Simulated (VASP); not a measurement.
# GW on K2S: a test of the settings, part 2 of 2

Aim: test the GW correction to the gap of K2S. The starting structure is a measured crystal structure from the Crystallography Open Database. Cell and atoms stay as given.

VASP 6.6.1.

Results so far: G0W0 (response cutoff 100 eV, 4×4×4 mesh) 3.88 eV; G0W0 (response cutoff 160 eV, 4×4×4 mesh) 4.01 eV.

## 4. G0W0 (response cutoff 240 eV, 4×4×4 mesh)

Level of this step: G0W0 on LDA; plane waves and PAW (K_sv_GW, S_GW) (VASP).

It reads the orbitals and their derivatives (WAVECAR and WAVEDER) of a run with the empty bands, which follows a ground-state run; neither is shown.

Input file INCAR:

```
SYSTEM = K2S
PREC = Accurate
ENCUT = 300
ISMEAR = 0
SIGMA = 0.01
LREAL = .FALSE.
GGA = CA
NBANDS = 856
ALGO = EVGW0
NELMGW = 1
ENCUTGW = 240
NOMEGA = 40
PRECFOCK = Fast
NBANDSGW = 20
LWAVE = .FALSE.
LCHARG = .FALSE.
```

Input file POSCAR:

```
K2S
1.0
    0.0000000000      3.6955000000      3.6955000000
    3.6955000000      0.0000000000      3.6955000000
    3.6955000000      3.6955000000      0.0000000000
K S
2 1
Direct
    0.7500000000      0.7500000000      0.7500000000
    0.2500000000      0.2500000000      0.2500000000
    0.0000000000      0.0000000000      0.0000000000
```

Input file KPOINTS:

```
Automatic mesh
0
Gamma
4 4 4
0 0 0
```

PAW data sets: K_sv_GW and S_GW (LDA family, release 64).

The run is started by

```
$ mpirun -np 4 vasp_std
```

The log of the run:

```text
[banner, memory and clock lines left out]
running    4 mpi-ranks, on    1 nodes
[...]
|                                                                             |
|           W    W    AA    RRRRR   N    N  II  N    N   GGGG   !!!           |
|           W    W   A  A   R    R  NN   N  II  NN   N  G    G  !!!           |
|           W    W  A    A  R    R  N N  N  II  N N  N  G       !!!           |
|           W WW W  AAAAAA  RRRRR   N  N N  II  N  N N  G  GGG   !            |
|           WW  WW  A    A  R   R   N   NN  II  N   NN  G    G                |
|           W    W  A    A  R    R  N    N  II  N    N   GGGG   !!!           |
|                                                                             |
|     The default for ENCUTGWSOFT is different in this version of VASP.       |
|     please manually set ENCUTGWSOFT =240 in the INCAR file.                 |
|                                                                             |

 LDA part: xc-table for (Slater(with rela. corr.)+CA(PZ))
[...]
total number of BLAS operations      38838.58 Gflops
NQ=   4    0.2500    0.2500    0.0000,
|.........|.........|.........|.........|.........|.........|.........|.........
 performed       9121000 updates of chi_q(r,r)
 total number of BLAS operations      53619.40 Gflops
NQ=   5    0.5000    0.2500    0.0000,
|.........|.........|.........|.........|.........|.........|.........|.........
 performed      12471000 updates of chi_q(r,r)
 total number of BLAS operations      72759.75 Gflops
NQ=   6   -0.2500    0.2500    0.0000,
|.........|.........|.........|.........|.........|.........|.........|.........
 performed      15479000 updates of chi_q(r,r)
 total number of BLAS operations      90025.69 Gflops
NQ=   7    0.5000    0.5000    0.0000,
|.........|.........|.........|.........|.........|.........|.........|.........
 performed      17528000 updates of chi_q(r,r)
 total number of BLAS operations     101761.50 Gflops
NQ=   8   -0.2500    0.5000    0.2500,
|.........|.........|.........|.........|.........|.........|.........|.........
 performed      20125000 updates of chi_q(r,r)
 total number of BLAS operations     116704.51 Gflops
 resolving degeneracies of screened two electron integrals

 calculate QP shifts <psi_nk| G(iteration)W_0 |psi_nk>: iteration 1
 entering main loop
[key lines of the parts left out:]
E-fermi :   2.0619
```

It took 15 min on 4 MPI ranks of Intel Xeon 6975P-C (Granite Rapids), shared host; peak memory 4.3 GiB.

Parts of OUTCAR (step 4):

```text
 QP shifts <psi_nk| G(iteration)W_0 |psi_nk>: iteration 1
 for sc-GW calculations column KS-energies equals QP-energies in previous step
 and V_xc(KS)=  KS-energies - (<T + V_ion + V_H > + <T+V_H+V_ion>^1  + <V_x>^1)
 k-point   1 :       0.0000    0.0000    0.0000
  band No.  KS-energies  QP-energies   sigma(KS)   V_xc(KS)     V^pw_x(r,r')   Z            occupation Imag(sigma)
    ...
      9      -8.5636      -9.7413     -15.1179     -13.3429     -20.9112       0.6635       2.0000       1.3380
     10       0.7836      -0.4612     -13.4691     -11.7605     -14.8621       0.7285       2.0000       0.1776
     11       0.7836      -0.4612     -13.4691     -11.7605     -14.8621       0.7285       2.0000       0.1776
     12       0.7836      -0.4612     -13.4691     -11.7605     -14.8621       0.7285       2.0000       0.1776
     13       3.1266       3.7624      -6.0907      -6.8733      -3.2194       0.8123       0.0000      -0.1518
     14       6.2673       7.7666      -7.3993      -9.2789      -3.9306       0.7977       0.0000      -0.1986
     15       6.2673       7.7666      -7.3993      -9.2789      -3.9306       0.7977       0.0000      -0.1986
     16       8.2974       9.6366      -7.8501      -9.5636      -4.0760       0.7815       0.0000      -0.3164
    ...

[... 1 part as in an earlier step ...]

[... 2 further parts left out ...]
[key lines of the parts left out:]
E-fermi :   2.0619
```

G0W0 (response cutoff 240 eV, 4×4×4 mesh): the quasiparticle gap on this mesh is 4.072 eV, +1.943 eV from the LDA gap on the same points, with 856 bands.

## 5. GW0 with iterated eigenvalues (response cutoff 160 eV, 4×4×4 mesh)

It reads the orbitals and their derivatives (WAVECAR and WAVEDER) of a run with the empty bands, which follows a ground-state run; neither is shown.

INCAR, as its differences from that of step 4:

```diff
@@ -7,6 +7,6 @@
 GGA = CA
-NBANDS = 856
+NBANDS = 464
 ALGO = EVGW0
-NELMGW = 1
-ENCUTGW = 240
+NELMGW = 4
+ENCUTGW = 160
 NOMEGA = 40
```

POSCAR is that of step 4.

KPOINTS is that of step 4.

The run is started by

```
$ mpirun -np 4 vasp_std
```

The log of the run:

```text
[banner, memory and clock lines left out]
running    4 mpi-ranks, on    1 nodes
[...]
[... a notice as in an earlier step ...]

 LDA part: xc-table for (Slater(with rela. corr.)+CA(PZ))
 , standard interpolation
 found WAVECAR, reading the header
 POSCAR, INCAR and KPOINTS ok, starting setup
[...]
reading WAVECAR
 the WAVECAR file was read successfully
 initial charge from wavefunction
 available memory per node:    121.77 GB, setting MAXMEM to    124692

 The Fermi energy was updated, please check that it is located mid-gap
 values below the HOMO (VB) or above the LUMO (CB) will cause erroneous energies
 E-fermi :   2.0619

 calculate exact exchange contribution
 the WAVEDER file was read successfully
energies w=
    0.000    0.000    0.919    0.000    1.832    0.000    2.735    0.000
    3.624    0.000    4.495    0.000    5.347    0.000    6.181    0.000
    6.996    0.000    7.794    0.000    8.578    0.000    9.351    0.000
[...]
total number of BLAS operations       6197.56 Gflops
NQ=   4    0.2500    0.2500    0.0000,
|.........|.........|.........|.........|.........|.........|.........|.........
 performed       4908000 updates of chi_q(r,r)
 total number of BLAS operations       8494.83 Gflops
NQ=   5    0.5000    0.2500    0.0000,
|.........|.........|.........|.........|.........|.........|.........|.........
 performed       6715000 updates of chi_q(r,r)
 total number of BLAS operations      11541.90 Gflops
NQ=   6   -0.2500    0.2500    0.0000,
|.........|.........|.........|.........|.........|.........|.........|.........
 performed       8337000 updates of chi_q(r,r)
 total number of BLAS operations      14324.02 Gflops
NQ=   7    0.5000    0.5000    0.0000,
|.........|.........|.........|.........|.........|.........|.........|.........
 performed       9439000 updates of chi_q(r,r)
 total number of BLAS operations      16255.97 Gflops
NQ=   8   -0.2500    0.5000    0.2500,
|.........|.........|.........|.........|.........|.........|.........|.........
 performed      10838000 updates of chi_q(r,r)
 total number of BLAS operations      18666.52 Gflops
 resolving degeneracies of screened two electron integrals

 calculate QP shifts <psi_nk| G(iteration)W_0 |psi_nk>: iteration 4
 entering main loop
```

Wall time 13 min (4 MPI ranks); peak memory 2 GiB.

OUTCAR, selected parts (step 5):

```text
 QP shifts <psi_nk| G(iteration)W_0 |psi_nk>: iteration 2
 k-point   1 :       0.0000    0.0000    0.0000
  band No. old QP-enery  QP-energies   sigma(KS)   T+V_ion+V_H  V^pw_x(r,r')   Z            occupation Imag(sigma)
    ...
      9      -9.6257      -9.9961     -14.9580       4.7793     -20.9112       0.6698       2.0000       1.3562
     10      -0.3753      -0.6277     -13.2635      12.5441     -14.8621       0.7335       2.0000       0.2187
     11      -0.3753      -0.6277     -13.2635      12.5441     -14.8621       0.7335       2.0000       0.2187
     12      -0.3753      -0.6277     -13.2635      12.5441     -14.8621       0.7335       2.0000       0.2187
     13       3.7944       3.8914      -6.0871      10.0000      -3.2194       0.8190       0.0000      -0.1361
     14       7.7986       8.0028      -7.4899      15.5462      -3.9306       0.7924       0.0000      -0.1926
     15       7.7986       8.0028      -7.4899      15.5462      -3.9306       0.7924       0.0000      -0.1926
     16       9.6880       9.8832      -7.9226      17.8610      -4.0760       0.7793       0.0000      -0.3349
    ...

 QP shifts <psi_nk| G(iteration)W_0 |psi_nk>: iteration 3
 k-point   1 :       0.0000    0.0000    0.0000
  band No. old QP-enery  QP-energies   sigma(KS)   T+V_ion+V_H  V^pw_x(r,r')   Z            occupation Imag(sigma)
    ...
      9      -9.9961     -10.0972     -14.9284       4.7793     -20.9112       0.6606       2.0000       1.3743
     10      -0.6277      -0.6830     -13.2471      12.5441     -14.8621       0.7343       2.0000       0.2199
     11      -0.6277      -0.6830     -13.2471      12.5441     -14.8621       0.7343       2.0000       0.2199
     12      -0.6277      -0.6830     -13.2471      12.5441     -14.8621       0.7343       2.0000       0.2199
     13       3.8914       3.9036      -6.0937      10.0000      -3.2194       0.8195       0.0000      -0.1366
     14       8.0028       8.0308      -7.5080      15.5462      -3.9306       0.7925       0.0000      -0.1947
     15       8.0028       8.0308      -7.5080      15.5462      -3.9306       0.7925       0.0000      -0.1947
     16       9.8832       9.9064      -7.9481      17.8610      -4.0760       0.7786       0.0000      -0.3414
    ...

 QP shifts <psi_nk| G(iteration)W_0 |psi_nk>: iteration 4
 k-point   1 :       0.0000    0.0000    0.0000
  band No. old QP-enery  QP-energies   sigma(KS)   T+V_ion+V_H  V^pw_x(r,r')   Z            occupation Imag(sigma)
    ...
      9     -10.0972     -10.1254     -14.9192       4.7793     -20.9112       0.6605       2.0000       1.3801
     10      -0.6830      -0.6956     -13.2442      12.5441     -14.8621       0.7344       2.0000       0.2201
     11      -0.6830      -0.6956     -13.2442      12.5441     -14.8621       0.7344       2.0000       0.2201
     12      -0.6830      -0.6956     -13.2442      12.5441     -14.8621       0.7344       2.0000       0.2201
     13       3.9036       3.9046      -6.0951      10.0000      -3.2194       0.8195       0.0000      -0.1367
     14       8.0308       8.0342      -7.5110      15.5462      -3.9306       0.7922       0.0000      -0.1950
     15       8.0308       8.0342      -7.5110      15.5462      -3.9306       0.7922       0.0000      -0.1950
     16       9.9064       9.9086      -7.9518      17.8610      -4.0760       0.7785       0.0000      -0.3421
    ...

[... 3 parts as in an earlier step ...]

[... 1 further part left out ...]
[key lines of the parts left out:]
E-fermi :   2.0619
```

GW0 with iterated eigenvalues (response cutoff 160 eV, 4×4×4 mesh): the quasiparticle gap on this mesh is 4.432 eV, +2.302 eV from the LDA gap on the same points, with 464 bands.

## 6. The runs compared

```
                                                               run  LDA gap on the mesh (eV)  GW gap (eV)  correction (eV)  bands
                         G0W0 (response cutoff 100 eV, 4×4×4 mesh)                     2.129        3.881            1.751    232
                         G0W0 (response cutoff 160 eV, 4×4×4 mesh)                     2.129        4.011            1.881    464
                         G0W0 (response cutoff 240 eV, 4×4×4 mesh)                     2.129        4.072            1.943    856
GW0 with iterated eigenvalues (response cutoff 160 eV, 4×4×4 mesh)                     2.129        4.432            2.302    464
```

## 7. Summary of results

| Item | Value |
| --- | --- |
| gap, G0W0 (response cutoff 100 eV, 4×4×4 mesh) | 3.881 eV |
| gap, G0W0 (response cutoff 160 eV, 4×4×4 mesh) | 4.011 eV |
| gap, G0W0 (response cutoff 240 eV, 4×4×4 mesh) | 4.072 eV |
| gap, GW0 with iterated eigenvalues (response cutoff 160 eV, 4×4×4 mesh) | 4.432 eV |

**Reading.** The correction to the LDA gap of K2S is +1.751 eV at a response cutoff of 100 eV, +1.881 eV at a response cutoff of 160 eV, +1.943 eV at a response cutoff of 240 eV. The number of bands rises with the cutoff. The quasiparticle gap is indirect in all runs, and the LDA gap on the same mesh may lie between other points, in which case the correction mixes two transitions. Iterating the eigenvalues in G raises the gap by +0.421 eV. From a response cutoff of 160 to 240 eV the correction still moves by +0.062 eV, so cutoff and bands aren't shown to be converged. The LDA gap along the bands, from another run on this structure, is 2.125 eV. On the 4×4×4 mesh it is 2.129 eV, so this mesh comes close to the edges. Further runs on this material are not shown.

## Going back to the frequency grid

The frequency grid of the run of step 5 drew no warning, which doesn't mean that it is fine enough. The input set NOMEGA = 40 and nothing else about the grid, which reaches 251 eV with a spacing of 0.77 eV near 10 eV. A coarse grid also brings a wide broadening, because the default CSHIFT goes as OMEGAMAX/NOMEGA, and that shifts the quasiparticle levels.

The rerun takes more frequencies, sets the end of the grid's dense part (OMEGAMAX), and fixes CSHIFT so that grid and broadening can be tested one at a time. After a fresh ground state and empty bands, the GW step runs with these changes:

```diff
-NOMEGA = 40
+NOMEGA = 384
+MAXMEM = 1400
+OMEGAMAX = 30
+CSHIFT = 0.2
```

MAXMEM only caps each rank's memory. Started by `mpirun -np 16 vasp_std`, it gives these band edges in OUTCAR:

```text
 k-point   7 :       0.5000    0.5000    0.0000
  band No. old QP-enery  QP-energies   sigma(KS)   T+V_ion+V_H  V^pw_x(r,r')   Z            occupation Imag(sigma)
    ...
     12      -0.4363      -0.4460     -13.6272      13.1776     -15.3546       0.7308       2.0000       0.0485
    ...
 k-point   1 :       0.0000    0.0000    0.0000
  band No. old QP-enery  QP-energies   sigma(KS)   T+V_ion+V_H  V^pw_x(r,r')   Z            occupation Imag(sigma)
    ...
     13       3.8820       3.8854      -6.1139      10.0000      -3.2194       0.8172       0.0000      -0.0390
```

The series that tests it:

| run | NOMEGA | OMEGAMAX (eV) | CSHIFT (eV) | spacing near 10 eV (eV) | gap (eV) | wall time |
| --- | --- | --- | --- | --- | --- | --- |
| first run | 40 | default | default | 0.77 | 4.432 | 13 min |
| the same again | 40 | default | default | 0.77 | 4.425 | 10 min |
| test | 192 | 30 | 0.4 | 0.30 | 4.356 | 15 min |
| test | 192 | 30 | 0.2 | 0.30 | 4.329 | 14 min |
| rerun | 384 | 30 | 0.2 | 0.15 | 4.331 | 22 min |

Doubling the grid from 192 to 384 points moves the gap by 2 meV. Halving the broadening from 0.4 to 0.2 eV moves it by 26 meV. The rerun is thus converged in the frequency integration to about 0.03 eV. Differences are taken before rounding. The first run was on 4 MPI ranks of Intel Xeon 6975P-C (Granite Rapids), shared host. The new runs used another build of VASP 6.6.1, on 16 MPI ranks of AMD EPYC (Zen 3) in a virtual machine, shared host.

Each of these GW runs was repeated in this way:

| run | first gap (eV) | rerun (eV) | change (eV) | direct gap (eV) | NOMEGA | last doubling (eV) | wall time, on various hosts |
| --- | --- | --- | --- | --- | --- | --- | --- |
| G0W0 on LDA, 232 bands, ENCUTGW 100 eV | 3.881 | 3.794 | -0.087 | 4.053 → 3.971 | 40 → 384 | -0.002 | 40 s (4 ranks) → 1.8 min (8 ranks) |
| G0W0 on LDA, 464 bands, ENCUTGW 160 eV | 4.011 | 3.917 | -0.094 | 4.170 → 4.081 | 40 → 384 | -0.002 | 2.3 min (4 ranks) → 5.7 min (16 ranks) |
| evGW0 on LDA, 464 bands, ENCUTGW 160 eV (step 5) | 4.432 | 4.331 | -0.100 | 4.600 → 4.500 | 40 → 384 | +0.002 | 13 min (4 ranks) → 22 min (16 ranks) |
| G0W0 on LDA, 856 bands, ENCUTGW 240 eV (step 4) | 4.072 | 3.974 | -0.098 | 4.224 → 4.131 | 40 → 384 | -0.003 | 15 min (4 ranks) → 22 min (8 ranks) |

The coarse grids put every gap too high, by 0.09 to 0.10 eV. The reruns' values replace them. Differences between these gaps change by up to 0.014 eV. Anything else that rests on VASP's first quasiparticle levels still carries the first grid's error. The reruns keep the bands, response cutoff and k mesh of the first, so they say nothing about convergence in those.

[Lines on the potential files, build, host, timing and source positions are cut from VASP's logs without a mark.]

[Logs are printed without paths, hosts, clocks, repeated set-up lines and the standing remarks that a program may print on its own settings, such as how far it seeks lower states.]

[Hosts, paths, dates, database ids (printed as entryN), source tags and the programs' standing remarks are cut or masked in the printed files.]
